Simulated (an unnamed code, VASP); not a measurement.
## ZrSeS in two plane-wave programs

Wanted: the spread between two codes on one cell, functional and k mesh. The cell is taken from a series of runs on this material, whose earlier steps may have relaxed, scaled, displaced or heated it; both programs get it as it stands.

Main program and level: unnamed code; plane waves, with VASP 6.6.1 beside it; PBEsol.

### Step 1. The starting structure

The cell holds 3 atoms: 1 Zr, 1 S and 1 Se. Cell: a = 3.648 Å, b = 3.648 Å, c = 30.000 Å, α = 90.0°, β = 90.0°, γ = 120.0°. Vacuum lies along c.

Structure file:

```xyz
3
Lattice="3.6485 0.0000 0.0000 -1.8242 3.1597 0.0000 0.0000 0.0000 30.0000" Properties=species:S:1:pos:R:3
Zr    0.0000    0.0000   10.0469
S     0.0000    2.1065   11.4555
Se    1.8242    1.0532    8.3977
```

### Step 2. VASP: zone-centre phonons, PBEsol

Second derivatives magnify differences that forces hide, and they need a tight electronic threshold.

Lines of VASP's logs that name or quote its potential files are left out.

INCAR

```
SYSTEM = ZrSeS
PREC = Accurate
ENCUT = 500
EDIFF = 1E-08
NELM = 120
ISMEAR = 0
SIGMA = 0.01
LREAL = .FALSE.
ALGO = Normal
GGA = PS
NBANDS = 18
LASPH = .TRUE.
LORBIT = 11
LWAVE = .FALSE.
LCHARG = .FALSE.
ISIF = 2
LDIPOL = .TRUE.
IDIPOL = 3
DIPOL = 0.5 0.5 0.332
LVHAR = .TRUE.
IBRION = 8
GGA_COMPAT = .FALSE.
EFERMI = MIDGAP
NELMDL = -8
KPAR = 2
```

POSCAR

```
ZrSeS
1.0
    3.6484808095      0.0000000000      0.0000000000
   -1.8242404047      3.1596770662      0.0000000000
    0.0000000000      0.0000000000     30.0000000000
Zr S Se
1 1 1
Direct
    0.0000000000      0.0000000000      0.3348956891
    0.3333333333      0.6666666667      0.3818490977
    0.6666666667      0.3333333333      0.2799218799
```

KPOINTS

```
Automatic mesh
0
Gamma
12 12 1
0 0 0
```

PAW data sets: Zr_sv, S and Se (PBE family, release 64).

Launch:

```
$ mpirun -np 2 vasp_std
```

Numbers of over 12 decimals in the logs are rounded to 6 here.

Log:

```text
[banner, memory and clock lines left out]
running    2 mpi-ranks, on    1 nodes
 distrk:  each k-point on    1 cores,    2 groups
 distr:  one band on    1 cores,    1 groups

 POSCAR found type information on POSCAR ZrS Se
 POSCAR found :  3 types and       3 ions
|                                                                             |
|               ----> ADVICE to this user running VASP <----                  |
|                                                                             |
|     You enforced a specific xc type in the INCAR file but a different       |
|     [... a line on the potential file left out ...]
|     I HOPE YOU KNOW WHAT YOU ARE DOING!                                     |
|                                                                             |

 LDA part: xc-table for (Slater+PW92), standard interpolation
 POSCAR, INCAR and KPOINTS ok, starting setup
 FFT: planning ... GRIDC
 FFT: planning ... GRID_SOFT
 FFT: planning ... GRID
 WAVECAR not read
 entering main loop
       N       E                     dE             d eps       ncg     rms          rms(c)
DAV:   1     0.182143556285E+03    0.18214E+03   -0.96969E+03   860   0.941E+02
DAV:   2    -0.598913041188E+00   -0.18274E+03   -0.17771E+03   958   0.218E+02
DAV:   3    -0.224228389702E+02   -0.21824E+02   -0.21773E+02  1182   0.725E+01
DAV:   4    -0.233246331813E+02   -0.90179E+00   -0.90015E+00  1078   0.124E+01
DAV:   5    -0.233580041200E+02   -0.33371E-01   -0.33361E-01  1064   0.223E+00
DAV:   6    -0.233585368047E+02   -0.53268E-03   -0.53262E-03  1024   0.327E-01
DAV:   7    -0.233585537058E+02   -0.16901E-04   -0.16900E-04  1088   0.479E-02
DAV:   8    -0.233585542069E+02   -0.50107E-06   -0.50095E-06  1064   0.856E-03    0.160E+01
DAV:   9    -0.217373347115E+02    0.16212E+01   -0.55617E+00   758   0.132E+01    0.712E+00
DAV:  10    -0.216392058665E+02    0.98129E-01   -0.67199E-01   986   0.437E+00    0.245E+00
DAV:  11    -0.216369297492E+02    0.22761E-02   -0.87287E-02   904   0.174E+00    0.789E-01
DAV:  12    -0.216345634787E+02    0.23663E-02   -0.10652E-02   944   0.755E-01    0.300E-01
DAV:  13    -0.216338776567E+02    0.68582E-03   -0.17142E-03   960   0.267E-01    0.123E-01
DAV:  14    -0.216334975852E+02    0.38007E-03   -0.42438E-04   960   0.116E-01    0.412E-02
[...]
DAV:  24    -0.216342138575E+02   -0.39970E-05   -0.65564E-08   886   0.908E-04    0.323E-04
DAV:  25    -0.216342188557E+02   -0.49981E-05   -0.15270E-07   846   0.942E-04    0.212E-04
DAV:  26    -0.216342198827E+02   -0.10270E-05   -0.83157E-09   816   0.286E-04    0.880E-05
DAV:  27    -0.216342208736E+02   -0.99091E-06   -0.12848E-08   760   0.323E-04    0.868E-05
DAV:  28    -0.216342210610E+02   -0.18741E-06    0.19316E-10   720   0.119E-04    0.313E-05
DAV:  29    -0.216342211305E+02   -0.69539E-07    0.64353E-10   636   0.614E-05    0.230E-05
DAV:  30    -0.216342211439E+02   -0.13322E-07    0.91070E-10   568   0.254E-05    0.102E-05
DAV:  31    -0.216342211525E+02   -0.86200E-08    0.91767E-10   574   0.233E-05
   1 F= -.21634221E+02 E0= -.21634221E+02  d E =0.000000E+00
 Linear response reoptimize wavefunctions to high precision
DAV:   1    -0.216342211537E+02   -0.12626E-08    0.95751E-10   568   0.879E-06
DAV:   2    -0.216342211538E+02   -0.49113E-10    0.95432E-10   452   0.309E-06
 Linear response DOF=           6
 Linear response progress:
  Degree of freedom:   1/  6
       N       E                     dE             d eps       ncg     rms          rms(c)
RMM:   1    -0.715181803558E+00   -0.71518E+00    0.30120E+00  2916   0.148E+01
RMM:   2    -0.661410380663E+00    0.53771E-01   -0.21686E-01  4263   0.286E+00    0.233E-01
RMM:   3    -0.663665111349E+00   -0.22547E-02   -0.40276E-02  5126   0.909E-01    0.961E-02
RMM:   4    -0.666196279158E+00   -0.25312E-02   -0.96493E-03  6483   0.329E-01    0.548E-02
RMM:   5    -0.666527958596E+00   -0.33168E-03   -0.52257E-04  6665   0.105E-01    0.229E-02
RMM:   6    -0.666485696799E+00    0.42262E-04   -0.13468E-04  6761   0.542E-02    0.445E-03
[...]
RMM:  22    -0.805889964816E+00   -0.40657E-06   -0.71591E-06  1627   0.648E-04    0.908E-05
RMM:  23    -0.805888478562E+00    0.14863E-05   -0.64824E-06  1506   0.600E-04    0.366E-05
RMM:  24    -0.805888344489E+00    0.13407E-06   -0.58972E-06  1723   0.508E-04    0.364E-05
RMM:  25    -0.805887957766E+00    0.38672E-06   -0.54544E-06  1604   0.455E-04    0.258E-05
RMM:  26    -0.805887505168E+00    0.45260E-06   -0.49182E-06  1588   0.414E-04    0.792E-06
RMM:  27    -0.805887383908E+00    0.12126E-06   -0.44873E-06  1710   0.363E-04    0.658E-06
RMM:  28    -0.805887277465E+00    0.10644E-06   -0.43531E-06  1687   0.326E-04    0.628E-06
RMM:  29    -0.805887157849E+00    0.11962E-06   -0.39190E-06  1662   0.295E-04    0.533E-06
RMM:  30    -0.805887096595E+00    0.61254E-07   -0.36264E-06  1729   0.265E-04    0.784E-06
RMM:  31    -0.805887149465E+00   -0.52870E-07   -0.33747E-06  1566   0.240E-04    0.182E-05
RMM:  32    -0.805887071745E+00    0.77720E-07   -0.31549E-06  1596   0.219E-04    0.199E-05
RMM:  33    -0.805887046857E+00    0.24888E-07   -0.28600E-06  1667   0.198E-04    0.242E-05
RMM:  34    -0.805887072854E+00   -0.25997E-07   -0.27062E-06  1449   0.181E-04    0.307E-05
[...]
RMM:  14    -0.103738803019E+00   -0.14190E-07   -0.44352E-07  7177   0.767E-05    0.754E-06
RMM:  15    -0.103738834759E+00   -0.31740E-07   -0.19041E-07  7028   0.439E-05    0.206E-06
RMM:  16    -0.103738838096E+00   -0.33368E-08   -0.81946E-08  7098   0.268E-05    0.123E-06
 first order change of Fermi-energy  -0.28233E-01
 force on displaced ion       2 direction 1 :  -5.014   0.001   0.002
 Linear response progress:
  Degree of freedom:   4/  6
       N       E                     dE             d eps       ncg     rms          rms(c)
RMM:   1    -0.167948705030E+00   -0.16795E+00   -0.18548E-01  1773   0.193E+00
RMM:   2    -0.136916693727E+00    0.31032E-01   -0.21143E-02  1334   0.646E-01    0.287E-01
RMM:   3    -0.134383521526E+00    0.25332E-02   -0.71631E-03  1290   0.320E-01    0.185E-01
[... 3 lines left out ...]
RMM:   7    -0.134662825296E+00   -0.40200E-04   -0.19049E-05  1612   0.150E-02    0.439E-03
RMM:   8    -0.134709360414E+00   -0.46535E-04   -0.20281E-05  1591   0.873E-03    0.184E-03
RMM:   9    -0.134735791678E+00   -0.26431E-04   -0.18881E-05  1661   0.469E-03    0.125E-03
RMM:  10    -0.134761968555E+00   -0.26177E-04   -0.73015E-06  1556   0.296E-03    0.613E-04
RMM:  11    -0.134781494434E+00   -0.19526E-04   -0.86048E-06  1600   0.221E-03    0.354E-04
RMM:  12    -0.134788335593E+00   -0.68412E-05   -0.76314E-06  1621   0.145E-03    0.219E-04
RMM:  13    -0.134792367071E+00   -0.40315E-05   -0.36109E-06  1606   0.990E-04    0.125E-04
RMM:  14    -0.134792423034E+00   -0.55963E-07   -0.14994E-07  1617   0.716E-04    0.111E-04
RMM:  15    -0.134790698029E+00    0.17250E-05   -0.10107E-06  1593   0.528E-04    0.438E-05
RMM:  16    -0.134789825270E+00    0.87276E-06   -0.72062E-07  1658   0.296E-04    0.433E-05
RMM:  17    -0.134789247499E+00    0.57777E-06    0.36713E-07  1711   0.142E-04    0.243E-05
RMM:  18    -0.134788701137E+00    0.54636E-06    0.70711E-08  1680   0.818E-05    0.106E-05
RMM:  19    -0.134788276532E+00    0.42460E-06   -0.14751E-07  1540   0.683E-05    0.662E-06
RMM:  20    -0.134788233379E+00    0.43153E-07   -0.78657E-08  1709   0.355E-05    0.538E-06
RMM:  21    -0.134788231585E+00    0.17936E-08   -0.38511E-08  1666   0.219E-05    0.183E-06
 first order change of Fermi-energy  -0.12553E+01
 force on displaced ion       2 direction 3 :   0.000  -0.000  -2.841
 Linear response progress:
  Degree of freedom:   5/  6
       N       E                     dE             d eps       ncg     rms          rms(c)
RMM:   1    -0.841743493510E-01   -0.84174E-01   -0.22751E-02  6785   0.124E+00
RMM:   2    -0.780185690353E-01    0.61558E-02   -0.80307E-03  5283   0.377E-01    0.924E-02
RMM:   3    -0.783819163127E-01   -0.36335E-03   -0.11832E-03  5826   0.131E-01    0.539E-02
RMM:   4    -0.788197610589E-01   -0.43784E-03   -0.31966E-04  5619   0.806E-02    0.969E-03
RMM:   5    -0.787947259901E-01    0.25035E-04   -0.10472E-04  6294   0.332E-02    0.597E-03
RMM:   6    -0.788005425178E-01   -0.58165E-05   -0.20795E-05  6658   0.147E-02    0.333E-03
RMM:   7    -0.788106824454E-01   -0.10140E-04   -0.42198E-06  6873   0.657E-03    0.212E-03
RMM:   8    -0.788152715514E-01   -0.45891E-05   -0.64629E-06  6694   0.357E-03    0.453E-04
RMM:   9    -0.788167713796E-01   -0.14998E-05    0.29364E-06  6961   0.176E-03    0.321E-04
RMM:  10    -0.788172249870E-01   -0.45361E-06   -0.17670E-06  7067   0.907E-04    0.805E-05
RMM:  11    -0.788173247600E-01   -0.99773E-07    0.91572E-07  7129   0.457E-04    0.814E-05
RMM:  12    -0.788174087108E-01   -0.83951E-07   -0.59039E-07  6855   0.258E-04    0.498E-05
RMM:  13    -0.788172800388E-01    0.12867E-06    0.27309E-07  6891   0.152E-04    0.207E-05
RMM:  14    -0.788173127802E-01   -0.32741E-07   -0.20536E-07  7150   0.885E-05    0.105E-05
RMM:  15    -0.788173267098E-01   -0.13930E-07    0.51958E-08  7284   0.488E-05    0.764E-06
RMM:  16    -0.788173306057E-01   -0.38959E-08   -0.49450E-08  7072   0.279E-05    0.792E-06
 first order change of Fermi-energy  -0.14498E+00
 force on displaced ion       3 direction 1 :  -3.380  -0.001  -0.001
 Linear response progress:
  Degree of freedom:   6/  6
       N       E                     dE             d eps       ncg     rms          rms(c)
RMM:   1    -0.140446826534E+00   -0.14045E+00   -0.92587E-02  1782   0.158E+00
RMM:   2    -0.113901333602E+00    0.26545E-01   -0.11709E-02  1333   0.563E-01    0.218E-01
RMM:   3    -0.111907832710E+00    0.19935E-02   -0.59523E-03  1295   0.277E-01    0.125E-01
RMM:   4    -0.111786148364E+00    0.12168E-03   -0.58762E-04  1368   0.111E-01    0.765E-02
RMM:   5    -0.112001414453E+00   -0.21527E-03   -0.26135E-04  1514   0.604E-02    0.221E-02
RMM:   6    -0.112088376742E+00   -0.86962E-04   -0.69623E-05  1586   0.289E-02    0.105E-02
RMM:   7    -0.112153019594E+00   -0.64643E-04   -0.14117E-05  1584   0.155E-02    0.550E-03
RMM:   8    -0.112222001939E+00   -0.68982E-04   -0.72825E-06  1517   0.103E-02    0.242E-03
RMM:   9    -0.112238391327E+00   -0.16389E-04   -0.56213E-06  1640   0.494E-03    0.124E-03
RMM:  10    -0.112277842801E+00   -0.39451E-04   -0.47568E-06  1472   0.399E-03    0.669E-04
RMM:  11    -0.112297656639E+00   -0.19814E-04   -0.43234E-06  1588   0.264E-03    0.438E-04
RMM:  12    -0.112303288981E+00   -0.56323E-05   -0.18858E-06  1659   0.145E-03    0.251E-04
RMM:  13    -0.112306524805E+00   -0.32358E-05    0.17467E-07  1566   0.109E-03    0.141E-04
RMM:  14    -0.112306348600E+00    0.17620E-06    0.99786E-07  1584   0.861E-04    0.145E-04
RMM:  15    -0.112305672543E+00    0.67606E-06   -0.42757E-07  1601   0.498E-04    0.919E-05
RMM:  16    -0.112304618131E+00    0.10544E-05   -0.42837E-07  1546   0.372E-04    0.513E-05
RMM:  17    -0.112303598033E+00    0.10201E-05    0.10749E-07  1673   0.177E-04    0.274E-05
RMM:  18    -0.112303012636E+00    0.58540E-06   -0.38685E-07  1614   0.100E-04    0.238E-05
RMM:  19    -0.112302740870E+00    0.27177E-06   -0.15769E-07  1605   0.608E-05    0.448E-06
RMM:  20    -0.112302576316E+00    0.16455E-06   -0.15940E-07  1581   0.434E-05    0.374E-06
RMM:  21    -0.112302584762E+00   -0.84459E-08   -0.84684E-09  1679   0.246E-05    0.339E-06
 first order change of Fermi-energy  -0.74845E+00
 force on displaced ion       3 direction 3 :  -0.000   0.000  -3.023
 Linear response finished
```

Hardware: 2 MPI ranks of Intel Xeon Platinum 8375C at 2.90GHz (Ice Lake), shared host.

Parts of OUTCAR (step 2):

```text
ion  position               nearest neighbor table
   1  0.000  0.000  0.335-   2 2.53   2 2.53   2 2.53   3 2.68   3 2.68   3 2.68
   2  0.333  0.667  0.382-   1 2.53   1 2.53   1 2.53
   3  0.667  0.333  0.280-   1 2.68   1 2.68   1 2.68

  LATTYP: Found a hexagonal cell.
 ALAT       =     3.6484808095
 C/A-ratio  =     8.2226004648

 Subroutine GETGRP returns: Found  6 space group operations
 (whereof  6 operations were pure point group operations)

The static configuration has the point symmetry C_3v.

 Found     19 irreducible k-points:

   k-points           NKPTS =     19   k-points in BZ     NKDIM =     19   number of bands    NBANDS=     18

   dimension x,y,z NGX =    28 NGY =   28 NGZ =  224
   dimension x,y,z NGXF=    56 NGYF=   56 NGZF=  448

   ENCUT  =  500.0 eV  36.75 Ry    6.06 a.u.   6.65  6.65 54.70*2*pi/ulx,y,z

   NELECT =      24.0000    total number of electrons

 k-points in reciprocal lattice and weights: Automatic mesh
   0.00000000  0.00000000  0.00000000       0.007
   0.08333333  0.00000000  0.00000000       0.042
   0.16666667 -0.00000000  0.00000000       0.042
   0.25000000  0.00000000  0.00000000       0.042
   0.33333333 -0.00000000  0.00000000       0.042
   0.41666667 -0.00000000  0.00000000       0.042
   0.50000000  0.00000000  0.00000000       0.021
   0.08333333  0.08333333  0.00000000       0.042
   0.16666667  0.08333333  0.00000000       0.083
[...]
0.33333333  0.25000000  0.00000000       0.083
   0.33333333  0.33333333  0.00000000       0.014

 dipolmoment           0.000000      0.000000     -0.002662 electrons x Angstroem

 average (electrostatic) potential at core
       1 -87.4122       2 -94.5765       3 -60.8178

  Total        0.6955882      0.6955882      0.0513386      0.0000000      0.0000000      0.0000000
  in kB        3.2224543      3.2224543      0.2378364      0.0000000      0.0000000      0.0000000
  external PRESSURE =       2.2275817 kB  Pullay stress =       0.0000000 kB

  energy-cutoff  :      500.00
  volume of cell :      345.84
      direct lattice vectors                 reciprocal lattice vectors
     3.648480810  0.000000000  0.000000000     0.274086682  0.158244020  0.000000000
    -1.824240405  3.159677066  0.000000000     0.000000000  0.316488039  0.000000000
     0.000000000  0.000000000 30.000000000     0.000000000  0.000000000  0.033333333

 POSITION                                       TOTAL-FORCE (eV/Angst)
 -----------------------------------------------------------------------------------
      0.00000      0.00000     10.04687         0.000000     -0.000000      0.007671
     -0.00000      2.10645     11.45547         0.000000     -0.000000      0.018828
      1.82424      1.05323      8.39766        -0.000000      0.000000     -0.026499
 -----------------------------------------------------------------------------------
    total drift:                               -0.000000     -0.000000      0.000116

 Eigenvectors and eigenvalues of the dynamical matrix
 ----------------------------------------------------

   1 f  =   11.238968 THz    70.616521 2PiTHz  374.891632 cm-1    46.480618 meV
             X         Y         Z           dx          dy          dz
      0.000000  0.000000 10.046871     0.000000   -0.000000    0.953954
     -0.000000  2.106451 11.455473     0.000000   -0.000000   -0.285498
      1.824240  1.053226  8.397656     0.000000   -0.000000   -0.091998

   2 f  =    7.374833 THz    46.337441 2PiTHz  245.997945 cm-1    30.499844 meV
             X         Y         Z           dx          dy          dz
      0.000000  0.000000 10.046871     0.000000    0.000000    0.142635
     -0.000000  2.106451 11.455473    -0.000000    0.000000    0.701573
      1.824240  1.053226  8.397656    -0.000000    0.000000   -0.698177

   3 f  =    6.747679 THz    42.396918 2PiTHz  225.078347 cm-1    27.906146 meV
             X         Y         Z           dx          dy          dz
      0.000000  0.000000 10.046871    -0.244316   -0.105633    0.000000
     -0.000000  2.106451 11.455473     0.840756    0.363510    0.000000
      1.824240  1.053226  8.397656    -0.275580   -0.119150    0.000000

   4 f  =    6.747679 THz    42.396918 2PiTHz  225.078347 cm-1    27.906146 meV
             X         Y         Z           dx          dy          dz
      0.000000  0.000000 10.046871     0.105633   -0.244316   -0.000000
     -0.000000  2.106451 11.455473    -0.363510    0.840756    0.000000
      1.824240  1.053226  8.397656     0.119150   -0.275580   -0.000000

   5 f  =    3.529193 THz    22.174574 2PiTHz  117.721210 cm-1    14.595563 meV
             X         Y         Z           dx          dy          dz
      0.000000  0.000000 10.046871    -0.641549   -0.277377   -0.000000
     -0.000000  2.106451 11.455473     0.028536    0.012338    0.000000
      1.824240  1.053226  8.397656     0.655827    0.283550   -0.000000

   6 f  =    3.529193 THz    22.174574 2PiTHz  117.721210 cm-1    14.595563 meV
             X         Y         Z           dx          dy          dz
      0.000000  0.000000 10.046871     0.277377   -0.641549    0.000000
     -0.000000  2.106451 11.455473    -0.012338    0.028536   -0.000000
      1.824240  1.053226  8.397656    -0.283550    0.655827    0.000000

   7 f/i=    0.038982 THz     0.244934 2PiTHz    1.300316 cm-1     0.161219 meV
             X         Y         Z           dx          dy          dz
      0.000000  0.000000 10.046871     0.225781   -0.624220   -0.000000
     -0.000000  2.106451 11.455473     0.136064   -0.376178    0.000000
      1.824240  1.053226  8.397656     0.214945   -0.594262   -0.000000

   8 f/i=    0.038982 THz     0.244934 2PiTHz    1.300316 cm-1     0.161219 meV
             X         Y         Z           dx          dy          dz
      0.000000  0.000000 10.046871    -0.624220   -0.225781    0.000000
     -0.000000  2.106451 11.455473    -0.376178   -0.136064   -0.000000
      1.824240  1.053226  8.397656    -0.594262   -0.214945    0.000000

   9 f/i=    6.012694 THz    37.778871 2PiTHz  200.561888 cm-1    24.866494 meV
             X         Y         Z           dx          dy          dz
      0.000000  0.000000 10.046871    -0.000000    0.000000   -0.263871
     -0.000000  2.106451 11.455473     0.000000    0.000000   -0.652906
      1.824240  1.053226  8.397656    -0.000000    0.000000   -0.709990

 ELASTIC MODULI CONTR FROM IONIC RELAXATION (kBar)
 Direction    XX          YY          ZZ          XY          YZ          ZX
 --------------------------------------------------------------------------------
 XX         -95.1221    -54.7530   -135.1402     -0.0000     53.8675      0.0000
 YY         -54.7530    -95.1221   -135.1402     -0.0000    -53.8675     -0.0000
 ZZ        -135.1402   -135.1402   -244.2932     -0.0000      0.0000      0.0000
 XY          -0.0000     -0.0000     -0.0000    -20.1845     -0.0000     49.2214
 YZ          53.8675    -53.8675      0.0000     -0.0000   -151.7905     -0.0000
 ZX           0.0000     -0.0000      0.0000     49.2214     -0.0000   -125.5156
 --------------------------------------------------------------------------------

 vacuum level on the upper side and lower side of the slab         2.115         2.157
```

The gap is read on the k-mesh alone, so it is an upper bound where the band edges lie off the mesh. Energies printed during the response cycles are not total energies of the cell. The PAW data sets were made with PBE, which is usual practice but a small mismatch for other functionals.

### A fault in the set-up: the dipole correction in a response run

The input of VASP's phonon run in step 2 combines linear response (IBRION = 8) with the dipole correction (LDIPOL). VASP doesn't warn of that, but in this version the combination can spoil the modes that move atoms along the normal. The modes show it: a free slab can be moved in any direction at no cost, so three of them must be zero, yet only two lie within 10 cm⁻¹ of zero.

The rerun leaves the dipole correction out. Changes to INCAR:

```diff
-LDIPOL = .TRUE.
-IDIPOL = 3
-DIPOL = 0.5 0.5 0.332
-LVHAR = .TRUE.
-KPAR = 2
+KPAR = 8
```

KPAR shares the k points among the ranks. The runs of the test:

| run | LDIPOL |
| --- | --- |
| first run | on |
| rerun | off |
| finite displacements | on |

The modes in cm⁻¹, with imaginary ones negative and each column sorted, so that a row need not be the same vibration throughout:

| no. | first run | rerun | finite displacements |
| --- | --- | --- | --- |
| 1 | -200.6 | 0.0 | 0.0 |
| 2 | -1.3 | 0.0 | 0.0 |
| 3 | -1.3 | 0.0 | 0.0 |
| 4 | 117.7 | 116.4 | 116.5 |
| 5 | 117.7 | 116.4 | 116.5 |
| 6 | 225.1 | 224.9 | 224.9 |
| 7 | 225.1 | 224.9 | 224.9 |
| 8 | 246.0 | 231.7 | 231.7 |
| 9 | 374.9 | 326.5 | 327.1 |

Finite displacements (IBRION = 6) are an independent check, and do work with the dipole correction. Row by row, the rerun and that check differ by at most 0.7 cm⁻¹. Differences are taken before rounding. The first run was on 2 MPI ranks of Intel Xeon Platinum 8375C at 2.90GHz (Ice Lake), shared host. The new runs used another build of VASP 6.6.1, on 8 MPI ranks of AMD EPYC (Zen 4) in a virtual machine, shared host.

Row by row, the first run and the rerun differ most at no. 1 (-200.6 against 0.0 cm⁻¹), no. 8 (246.0 against 231.7 cm⁻¹) and no. 9 (374.9 against 326.5 cm⁻¹). The new values replace the first ones. The other numbers above are still those of the first settings.

[end of part 1 of 2]

[Lines on the potential files, build, host, timing and source positions are cut from VASP's logs without a mark.]

[Logs are printed without paths, hosts, clocks, repeated set-up lines and the standing remarks that a program may print on its own settings, such as how far it seeks lower states.]

[Hosts, paths, dates, database ids (printed as entryN), source tags and the programs' standing remarks are cut or masked in the printed files.]

[VASP runs that did not converge can be left out without a line of their own.]
